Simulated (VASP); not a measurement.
Runs of VASP 6.6.1 on As. The structure is that of space group P-3m1 (No. 164), or close to it. The cells are those of the table. 

```csv
task,level,potentials or basis,cell,k mesh,cutoff (eV),smearing,grid for exact exchange (PRECFOCK),screening parameter,gap on the mesh (eV),relaxed volume (Å³/atom),largest force (eV/Å)
single point,PBE,"VASP PAW PBE potentials, release 64 (As)","a = 3.604, b = 3.604, c = 26.416 Å, angles 90.0, 90.0, 120.0°, 2 atoms",12 × 12 × 1,520,fermi-dirac 0.02 eV,-,-,1.63,-,0.09
single point,HSE06,"VASP PAW PBE potentials, release 64 (As)","a = 3.575, b = 3.575, c = 26.416 Å, angles 90.0, 90.0, 120.0°, 2 atoms",6 × 6 × 1,520,gaussian 0.01 eV,Normal,0.2079 1/Å,(b),-,(a)
relaxation of cell and atoms,LDA,"VASP PAW LDA potentials, release 64 (As)","relaxed from a = 3.604, b = 3.604, c = 26.416 Å, angles 90.0, 90.0, 120.0°, 2 atoms",12 × 12 × 1,600,fermi-dirac 0.02 eV,-,-,1.40,141.45,-
single point,r2SCAN,"VASP PAW PBE potentials, release 64 (As)","a = 3.575, b = 3.575, c = 26.416 Å, angles 90.0, 90.0, 120.0°, 2 atoms",12 × 12 × 1,520,fermi-dirac 0.02 eV,-,-,1.99,-,(c)
relaxation of cell and atoms,PBEsol,"VASP PAW PBE potentials, release 64 (As)","relaxed from a = 3.604, b = 3.604, c = 26.416 Å, angles 90.0, 90.0, 120.0°, 2 atoms",12 × 12 × 1,600,fermi-dirac 0.02 eV,-,-,1.46,144.19,-
```

Alike in all rows: no spin polarisation.

Estimate the missing entries.

(a) 0.08; (b) 2.31; (c) 0.06.

Caveats: the PAW data sets were made with another functional, which shifts forces and pressure a little (some runs).

A k mesh can miss the band edges, and the runs leave out spin-orbit coupling on As.

A closer look at the VASP input:

A setting needs another look in some of the VASP runs behind these results. ISIF = 3 relaxes the whole cell, including the vector across the vacuum. That length has no physical value to relax to, so the relaxed volume means nothing, and if the vacuum shrinks the periodic images begin to interact. Only the in-plane vectors should relax.

The runs in the next table were repeated with the change shown and all else as before. No other runs are compared here.

| run | change | quantity | first run | second run |
| --- | --- | --- | --- | --- |
| As, LDA, 12×12×1 mesh | third vector fixed | length of the vector across the vacuum (Å) | 26.402 | 26.416 |
| As, PBEsol, 12×12×1 mesh | third vector fixed | length of the vector across the vacuum (Å) | 26.447 | 26.416 |

The first runs' lengths across the vacuum, and their volumes, are artefacts of the relaxation.

All runs used VASP 6.6.1, the later ones in a build with local bug fixes that don't change this comparison. The second runs took 187 s to 231 s each on one core of an Intel Xeon, on a shared host.

The runs were started with `mpirun -np 1 vasp_std > vasp.out`.
